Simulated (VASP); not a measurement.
# Tm: magnetic orders

Is Tm a ferromagnet or an antiferromagnet at this level? The start is a cell from a database of measured crystal structures.

Main program and level: VASP 6.6.1; PBE, spin-polarised, from parallel moments; plane waves and PAW (Tm), in the first sound run; inputs show where later runs differ.

Most raw output is cut from this account.

**1. Starting point**

The structure is hexagonal, space group P6_3/mmc (No. 194). Conventional cell: a = 3.538 Å, b = 3.538 Å, c = 5.555 Å, α = 90.00°, β = 90.00°, γ = 120.00°. Nearest to Tm lie 12 Tm at 3.45 to 3.54 Å.

Structure file:

```xyz
4
Lattice="3.5375 0.0000 0.0000 -1.7688 3.0636 0.0000 0.0000 0.0000 11.1092" Properties=species:S:1:pos:R:3 pbc="T T T"
Tm    1.7688    1.0212    4.1659
Tm    1.7688    1.0212    9.7205
Tm    0.0000    2.0424    1.3886
Tm    0.0000    2.0424    6.9432
```

**2. Magnetic order, start order fm, signs ++++**

Each run starts from other signs of the moments at the same geometry and cutoff; gentle mixing helps it keep them. Any wave vector in a name is a fraction of the reciprocal vectors of the first cell as typed.

Input file INCAR:

```
SYSTEM = Tm
PREC = Accurate
ENCUT = 420
EDIFF = 1E-06
NELM = 150
ISMEAR = 0
SIGMA = 0.05
LREAL = .FALSE.
ALGO = Normal
GGA = PE
NBANDS = 59
ISPIN = 2
MAGMOM = 2 2 2 2
LMAXMIX = 6
AMIX = 0.2
BMIX = 1E-04
AMIX_MAG = 0.8
BMIX_MAG = 1E-04
LORBIT = 11
LWAVE = .FALSE.
LCHARG = .TRUE.
KPAR = 2
```

Input file POSCAR:

```
Tm
1.0
    3.5375000000      0.0000000000      0.0000000000
   -1.7687500000      3.0635648659      0.0000000000
    0.0000000000      0.0000000000     11.1092000000
Tm
4
Direct
    0.6666666667      0.3333333333      0.3750000000
    0.6666666667      0.3333333333      0.8750000000
    0.3333333333      0.6666666667      0.1250000000
    0.3333333333      0.6666666667      0.6250000000
```

Input file KPOINTS:

```
Automatic mesh
0
Gamma
6 6 2
0 0 0
```

The projector-augmented-wave data sets are Tm (PBE family, release 64).

Command:

```
> mpirun -np 2 vasp_std
```

Run time: 5.3 min. Hardware: 2 MPI ranks of AMD EPYC 7R43, shared host; peak memory 0.59 GiB.

The magnetic state follows from one typed start and may not be the lowest. The k-mesh is coarse for a metal. LASPH is off, so gradient terms of the non-spherical density inside the spheres are left out; for open d or f shells this can shift gaps and moments.

Numbers from this step:

- electronic cycles: 40
- electrons: 92
- free energy (TOTEN): -15.49 eV
- energy at zero smearing: -15.45 eV
- Fermi energy: 2.213 eV
- moment of the cell, from the last line of the log: 4.336 μB
- metallic: yes

Spin moment in the PAW sphere by atom:

| atom | spin moment in the PAW sphere (μB) |
| --- | --- |
| Tm1 | 1.19 |
| Tm2 | 1.19 |
| Tm3 | 1.19 |
| Tm4 | 1.19 |

Spin density in the ac plane at fractional y = 0.333, with atoms of Tm within 0.2 Å of it.

Ten even steps from '_' (0.0 e/Å³) to '@' (1.8 e/Å³), each cell a mean:
```
____________________________
________________::--::..____
______________--##@@%%==..__
______________::++##**--____
__________________....______
____________________________
____________________________
____________________________
____________________________
____________________________
____________________________
____________________________
____________________________
________________::--::..____
______________--##@@%%==..__
______________::++##**--____
__________________....______
____________________________
____________________________
____________________________
____________________________
____________________________
____________________________
____________________________
```
Columns run along a (3.5 Å), rows up along c (11.1 Å). Atoms in or near the plane, at fractional coordinates: Tm at (0.67, 0.37), Tm at (0.67, 0.87).

Valence density in the ac plane at fractional y = 0.333, with atoms of Tm within 0.2 Å of it. It is the smooth field of the valence electrons, not physical close to the nuclei.

Values in e/Å³, 24 rows by 14 columns, each cell a mean:
```
 0  0  0  0  0  0  0  0  1  1  1  0  0  0
 0  0  0  0  0  0  1  3  6  8  7  4  1  0
 0  0  0  0  0  0  2  8 15 20 18 11  4  1
 0  0  0  0  0  0  1  6 12 15 14  8  3  1
 0  0  0  0  0  0  0  1  2  3  3  2  1  0
 0  0  0  0  0  0  0  0  0  0  0  0  0  0
 0  0  0  0  0  0  0  0  0  0  0  0  0  0
 0  0  0  0  0  0  0  0  0  0  0  0  0  0
 0  0  0  0  0  0  0  0  0  0  0  0  0  0
 0  0  0  0  0  0  0  0  0  0  0  0  0  0
 0  0  0  0  0  0  0  0  0  0  0  0  0  0
 0  0  0  0  0  0  0  0  0  0  0  0  0  0
 0  0  0  0  0  0  0  0  1  1  1  0  0  0
 0  0  0  0  0  0  1  3  6  8  7  4  1  0
 0  0  0  0  0  0  2  8 15 20 18 11  4  1
 0  0  0  0  0  0  1  6 12 15 14  8  3  1
 0  0  0  0  0  0  0  1  2  3  3  2  1  0
 0  0  0  0  0  0  0  0  0  0  0  0  0  0
 0  0  0  0  0  0  0  0  0  0  0  0  0  0
 0  0  0  0  0  0  0  0  0  0  0  0  0  0
 0  0  0  0  0  0  0  0  0  0  0  0  0  0
 0  0  0  0  0  0  0  0  0  0  0  0  0  0
 0  0  0  0  0  0  0  0  0  0  0  0  0  0
 0  0  0  0  0  0  0  0  0  0  0  0  0  0
```
Columns run along a (3.5 Å), rows up along c (11.1 Å). Atoms in or near the plane, at fractional coordinates: Tm at (0.67, 0.37), Tm at (0.67, 0.87).

The largest moment at the end is 1.19 μB, and the cell's total moment is 4.34 μB.

**3. Magnetic order, start order AFM 1, signs ++--**

This step: PBE, spin-polarised, from moments of both signs; plane waves and PAW (Tm) (VASP 6.6.1).

Edit INCAR of step 2 so:

```diff
@@ -12,3 +12,3 @@
 ISPIN = 2
-MAGMOM = 2 2 2 2
+MAGMOM = 2 2 -2 -2
 LMAXMIX = 6
```

POSCAR is that of step 2.

KPOINTS is that of step 2.

Command:

```
> mpirun -np 2 vasp_std
```

Elapsed: 5.1 min, on 2 MPI ranks; peak memory 0.57 GiB.

This step gave:

| Quantity | Value |
| --- | --- |
| electronic cycles | 37 |
| free energy (TOTEN) | -15.42 eV |
| energy at zero smearing | -15.38 eV |
| Fermi energy | 2.223 eV |

Spin moment in the PAW sphere by atom:

```
atom  spin moment in the PAW sphere (μB)
 Tm1                                1.25
 Tm2                                1.25
 Tm3                               -1.25
 Tm4                               -1.25
```

Spin density in the ac plane at fractional y = 0.333, with atoms of Tm within 0.2 Å of it.

Ten even steps from '_' (0.0 e/Å³) to '@' (1.8 e/Å³), each cell a mean:
```
____________________________
________________::--::..____
______________--##@@%%==..__
______________::++##**--____
__________________....______
____________________________
____________________________
____________________________
____________________________
____________________________
____________________________
____________________________
____________________________
________________::--::..____
______________--##@@%%==..__
______________::++##**--____
__________________....______
____________________________
____________________________
____________________________
____________________________
____________________________
____________________________
____________________________
```
Columns run along a (3.5 Å), rows up along c (11.1 Å). Atoms in or near the plane, at fractional coordinates: Tm at (0.67, 0.37), Tm at (0.67, 0.87).

Valence density in the ac plane at fractional y = 0.333, with atoms of Tm within 0.2 Å of it. It is the smooth field of the valence electrons, not physical close to the nuclei.

Values in e/Å³, 24 rows by 14 columns, each cell a mean:
```
 0  0  0  0  0  0  0  0  1  1  1  0  0  0
 0  0  0  0  0  0  1  3  6  8  7  4  1  0
 0  0  0  0  0  0  2  8 15 20 18 11  4  1
 0  0  0  0  0  0  1  6 12 15 14  8  3  1
 0  0  0  0  0  0  0  1  2  3  3  2  1  0
 0  0  0  0  0  0  0  0  0  0  0  0  0  0
 0  0  0  0  0  0  0  0  0  0  0  0  0  0
 0  0  0  0  0  0  0  0  0  0  0  0  0  0
 0  0  0  0  0  0  0  0  0  0  0  0  0  0
 0  0  0  0  0  0  0  0  0  0  0  0  0  0
 0  0  0  0  0  0  0  0  0  0  0  0  0  0
 0  0  0  0  0  0  0  0  0  0  0  0  0  0
 0  0  0  0  0  0  0  0  1  1  1  0  0  0
 0  0  0  0  0  0  1  3  6  8  7  4  1  0
 0  0  0  0  0  0  2  8 15 20 18 11  4  1
 0  0  0  0  0  0  1  6 12 15 14  8  3  1
 0  0  0  0  0  0  0  1  2  3  3  2  1  0
 0  0  0  0  0  0  0  0  0  0  0  0  0  0
 0  0  0  0  0  0  0  0  0  0  0  0  0  0
 0  0  0  0  0  0  0  0  0  0  0  0  0  0
 0  0  0  0  0  0  0  0  0  0  0  0  0  0
 0  0  0  0  0  0  0  0  0  0  0  0  0  0
 0  0  0  0  0  0  0  0  0  0  0  0  0  0
 0  0  0  0  0  0  0  0  0  0  0  0  0  0
```
Columns run along a (3.5 Å), rows up along c (11.1 Å). Atoms in or near the plane, at fractional coordinates: Tm at (0.67, 0.37), Tm at (0.67, 0.87).

The largest moment at the end is 1.25 μB, and the cell's total moment is 0.00 μB.

**4. Magnetic order, start order AFM 2, signs +-+-**

Edit INCAR of step 3 so:

```diff
@@ -12,3 +12,3 @@
 ISPIN = 2
-MAGMOM = 2 2 -2 -2
+MAGMOM = 2 -2 2 -2
 LMAXMIX = 6
@@ -20,3 +20,3 @@
 LWAVE = .FALSE.
-LCHARG = .TRUE.
+LCHARG = .FALSE.
 KPAR = 2
```

POSCAR is that of step 3.

KPOINTS is that of step 3.

Command:

```
> mpirun -np 2 vasp_std
```

The job ended after 9.9 min (2 MPI ranks; peak memory 0.58 GiB).

Spin moment in the PAW sphere by atom:

```
atom  spin moment in the PAW sphere (μB)
 Tm1                                1.20
 Tm2                               -1.20
 Tm3                                1.20
 Tm4                               -1.20
```

The largest moment at the end is 1.20 μB, and the cell's total moment is 0.00 μB.

**5. Magnetic order, start order ferri 3, signs +++-**

Edit INCAR of step 4 so:

```diff
@@ -12,3 +12,3 @@
 ISPIN = 2
-MAGMOM = 2 -2 2 -2
+MAGMOM = 2 2 2 -2
 LMAXMIX = 6
```

POSCAR is that of step 4.

KPOINTS is that of step 4.

Command:

```
> mpirun -np 2 vasp_std
```

The job ended after 18 min (2 MPI ranks; peak memory 0.59 GiB).

The electronic loop did not meet EDIFF within NELM cycles, so this run is left out of the comparison.

**6. No spin polarisation**

This step: PBE, no spin polarisation; plane waves and PAW (Tm) (VASP 6.6.1).

A run without spin shows what magnetism as such gains.

Input file INCAR:

```
SYSTEM = Tm
PREC = Accurate
ENCUT = 420
EDIFF = 1E-06
NELM = 150
ISMEAR = 0
SIGMA = 0.05
LREAL = .FALSE.
ALGO = Normal
GGA = PE
NBANDS = 57
LORBIT = 11
LWAVE = .FALSE.
LCHARG = .FALSE.
KPAR = 2
AMIX = 0.2
BMIX = 1E-04
AMIX_MAG = 0.8
BMIX_MAG = 1E-04
```

POSCAR is that of step 5.

KPOINTS is that of step 5.

Command:

```
> mpirun -np 2 vasp_std
```

It took 7.8 min on 2 MPI ranks; peak memory 0.38 GiB.

The electronic loop did not meet EDIFF within NELM cycles, so this run is left out of the comparison.

**7. Summary**

This step: collinear magnetic orders, PBE; plane waves and PAW (VASP 6.6.1).

This step runs nothing: it gathers the runs above.

Numbers from this step:

```yaml
mean_moment_in_the_lowest_run: 1.187 μB
nearest_neighbour_exchange: 3.074 meV
```

Orders, by row:

```
order  signs  energy above the lowest (meV/magnetic atom)  total moment (μB)  mean moment on carriers (μB)  gap on the mesh (eV)  signs at the end, of the atoms given a moment
   fm   ++++                                            0              4.338                         1.187                     0                                           ++++
afm 1   ++--                                        18.44                  0                         1.248                     0                                           ++--
afm 2   +-+-                                         8.85                  0                         1.204                     0                                           +-+-
```

E = E0 - sum over pairs, each once, of J e_i.e_j with unit vectors; J > 0 favours parallel moments; fitted to the orders that kept their signs. Exchange, by row:

```
 pair  distance in the start cell (Å)  J (meV)
Tm-Tm                            3.45    3.074
```

**8. Magnetic order, other settings**

This step: PBE, spin-polarised, from parallel moments; plane waves and PAW (Tm) (VASP 6.6.1).

The run is repeated with some settings moved, to see what they change.

Input file INCAR:

```
SYSTEM = Tm
PREC = Accurate
ENCUT = 420
EDIFF = 0.001
NELM = 120
ISMEAR = 0
SIGMA = 0.05
LREAL = .FALSE.
ALGO = Fast
GGA = PE
NBANDS = 59
ISPIN = 2
MAGMOM = 2 2 2 2
LMAXMIX = 6
AMIX = 0.2
BMIX = 1E-04
AMIX_MAG = 0.8
BMIX_MAG = 1E-04
LORBIT = 11
LWAVE = .FALSE.
LCHARG = .FALSE.
KPAR = 2
KSPACING = 0.4
```

POSCAR is that of step 6.

KPOINTS is that of step 6.

Command:

```
> mpirun -np 2 vasp_std
```

It took 4.9 min on 2 MPI ranks; peak memory 0.53 GiB.

Settings moved on purpose: EDIFF = 0.001. The run ended without an error; the comparison shows what it cost.

Against the run that it repeats, ALGO also differs.

The two runs compared:

```
                                              quantity  this run  the run it repeats  difference
                          energy at zero smearing (eV)   -15.422             -15.450      0.0278
                              free energy (TOTEN) (eV)   -15.463             -15.492      0.0290
                                     Fermi energy (eV)    2.2326              2.2133      0.0193
moment of the cell, from the last line of the log (μB)    4.1164              4.3359      -0.220
                                     electronic cycles        37                  40          -3
```

The two runs differ clearly in the moment of the cell, from the last line of the log: 4.12 μB against 4.34 μB.

The total energy moves by 7.0 meV an atom.

**9. What came out**

```
mean moment in the lowest run : 1.19 μB
nearest-neighbour exchange    : 3.07 meV
```

In words: The lowest run started as fm and holds 1.19 μB on average over the atoms that were given a moment; the next state, from afm 2, lies 8.8 meV a magnetic atom higher. It ends with the signs ++++ and a net moment of 4.34 μB a cell: all moments parallel. The cell was not relaxed for each state; their pressures run from 2.2 to 2.4 GPa, which can move the order. The fit leaves 0.18 meV a magnetic atom unexplained; farther shells are lumped into these constants. On this k mesh the moments and energy differences of a metal are not converged, and no denser mesh was tried, so the order found is tentative. Only these collinear orders were tried, and their comparison leaves spin-orbit coupling out.

**Correction: the electronic cycle stopped too early and LASPH was left off**

The electronic cycle of the single point in step 3 ended like this:

```text
DAV:  35    -0.154197637448E+02   -0.89228E-05   -0.60046E-05  5816   0.113E-01    0.102E-01
DAV:  36    -0.154197682638E+02   -0.45190E-05   -0.62243E-06  3474   0.569E-02    0.115E-01
DAV:  37    -0.154197687340E+02   -0.47014E-06   -0.25277E-06  2241   0.572E-02
```

It met EDIFF = 1e-06 eV while the density's residual, rms(c) in the last column, was still 0.011. EDIFF only tests the change in energy from one step to the next, and that can pause while the density is still moving.

The input of the same run doesn't set LASPH, which is off by default. Inside the PAW spheres, exchange and correlation then miss part of what the density's non-spherical shape contributes. That usually matters most for d and f shells, such as those of Tm, and VASP doesn't warn of it.

The rerun has a tighter EDIFF and turns LASPH on. Its thresholds are tighter too, and the first input is also run with tightened thresholds, to tell their effect from the setting's. Changes to INCAR:

```diff
-EDIFF = 1E-06
+EDIFF = 1E-09
-NELM = 150
+NELM = 300
-KPAR = 2
+KPAR = 4
+LASPH = .TRUE.
```

KPAR shares the k points among the ranks. The runs side by side:

| run | EDIFF (eV) | last rms(c) | LASPH | largest atomic moment (μB) | wall time |
| --- | --- | --- | --- | --- | --- |
| first run | 1e-06 | 1.1e-02 | off | 1.248 | 5.1 min |
| tighter thresholds | 1e-08 | 7.6e-05 | off | 1.248 | 3.6 min |
| test | 1e-08 | 1.7e-04 | on | 1.303 | 4 min |
| rerun | 1e-09 | 6.3e-05 | on | 1.303 | 4.2 min |

The last two rows agree within 0.001 μB, so these results are converged in these settings to about that. The first run was on 2 MPI ranks of AMD EPYC 7R43 (Zen 3), shared host. The new runs used another build of VASP 6.6.1, on 4 MPI ranks of AMD EPYC (Zen 3) in a virtual machine, shared host.

The same test was made on these other runs of the study:

| run | quantity | first | rerun | wall time, on various hosts |
| --- | --- | --- | --- | --- |
| PBE single point, MAGMOM 2 2 2 2 (step 2) | moment of the cell (μB) | 4.338 | 4.401 | 5.3 min (2 ranks) → 5.4 min (4 ranks) |
|  | largest atomic moment (μB) | 1.187 | 1.227 |  |
| PBE single point, MAGMOM 2 -2 2 -2, with tighter thresholds too in the rerun | largest atomic moment (μB) | 1.204 | 1.254 | 9.9 min (2 ranks) → 10 min (4 ranks) |

The largest atomic moment goes from 1.248 to 1.303 μB (+4.4 %). An open f shell has many self-consistent states close together, and a small change of settings can tip a run from one into another. So part of these changes can be a change of state, and no run here is shown to hold the lowest.

**Getting the failed run to converge**

The single point in step 6 didn't reach self-consistency in the 150 steps that NELM allowed. Late in its longest cycle it stood at:

```text
DAV: 148    -0.150221514497E+02    0.23013E+00   -0.19507E-01  2246   0.250E+01    0.178E+00
DAV: 149    -0.152490212663E+02   -0.22687E+00   -0.32199E+00  2260   0.266E+01    0.479E+00
DAV: 150    -0.150188280226E+02    0.23019E+00   -0.18700E-01  2253   0.250E+01
```

VASP says so:

```text
 -----------------------------------------------------------------------------
|                                                                             |
|           W    W    AA    RRRRR   N    N  II  N    N   GGGG   !!!           |
|           W    W   A  A   R    R  NN   N  II  NN   N  G    G  !!!           |
|           W    W  A    A  R    R  N N  N  II  N N  N  G       !!!           |
|           W WW W  AAAAAA  RRRRR   N  N N  II  N  N N  G  GGG   !            |
|           WW  WW  A    A  R   R   N   NN  II  N   NN  G    G                |
|           W    W  A    A  R    R  N    N  II  N    N   GGGG   !!!           |
|                                                                             |
|     The electronic self-consistency was not achieved in the given           |
|     number of steps (NELM). The forces and other quantities evaluated       |
|     might not be reliable so examine the results carefully. If you find     |
|     spurious results, we suggest increasing NELM, if you were close to      |
|     convergence or switching to a different ALGO or adjusting the           |
|     density mixing parameters otherwise.                                    |
|                                                                             |
 -----------------------------------------------------------------------------
```

The new tries, beside the failed run:

| run | outcome | wall time |
| --- | --- | --- |
| first run | not converged after 150 cycles | 7.8 min |
| the same settings | not converged after 150 cycles | 3.2 min |
| more electronic steps | not converged after 400 cycles | 7.8 min |
| gentler mixing of the density and more electronic steps | not converged after 400 cycles | 7.8 min |
| direct minimisation of the orbitals in place of density mixing and more electronic steps | converged after 79 cycles | 81 s |

The first run was on 2 MPI ranks of AMD EPYC 7R43 (Zen 3), shared host. The new runs used another build of VASP 6.6.1, on 4 MPI ranks of AMD EPYC (Zen 4) in a virtual machine, shared host. The input that converged differs from the first in these lines:

```diff
-NELM = 150
+NELM = 400
-ALGO = Normal
+ALGO = All
-KPAR = 2
+KPAR = 4
+ISEARCH = 1
```

KPAR shares the k points among the ranks. Started by `mpirun -np 4 vasp_std`, it ends with:

```text
CGA:  79    -0.146592077285E+02   -0.37367E-06   -0.49292E-06   798   0.300E-05   0.120E-05
 gam= 0.308 g(H,U,f)=  0.211E-05 0.757E-06 0.138E-06 ort(H,U,f) = 0.154E-05-0.631E-06 0.287E-06
 gam= 0.308 trial= 0.282  step=  0.3215 mean=  0.2818
 final diagonalization occupied
   1 F= -.14659208E+02 E0= -.14598075E+02  d E =-.122265E+00
```

Among its results: energy -14.5981 eV; no gap; pressure 2.16 GPa.

[Lines on the potential files, build, host, timing and source positions are cut from VASP's logs without a mark.]

[Logs are printed without paths, hosts, clocks, repeated set-up lines and the standing remarks that a program may print on its own settings, such as how far it seeks lower states.]

[Hosts, paths, dates, database ids (printed as entryN), source tags and the programs' standing remarks are cut or masked in the printed files.]

[Runs that stopped without an error message from VASP are left out.]

[In band tables of VASP the shares of atoms and orbitals are scaled to a sum of 1 inside the atoms' spheres.]
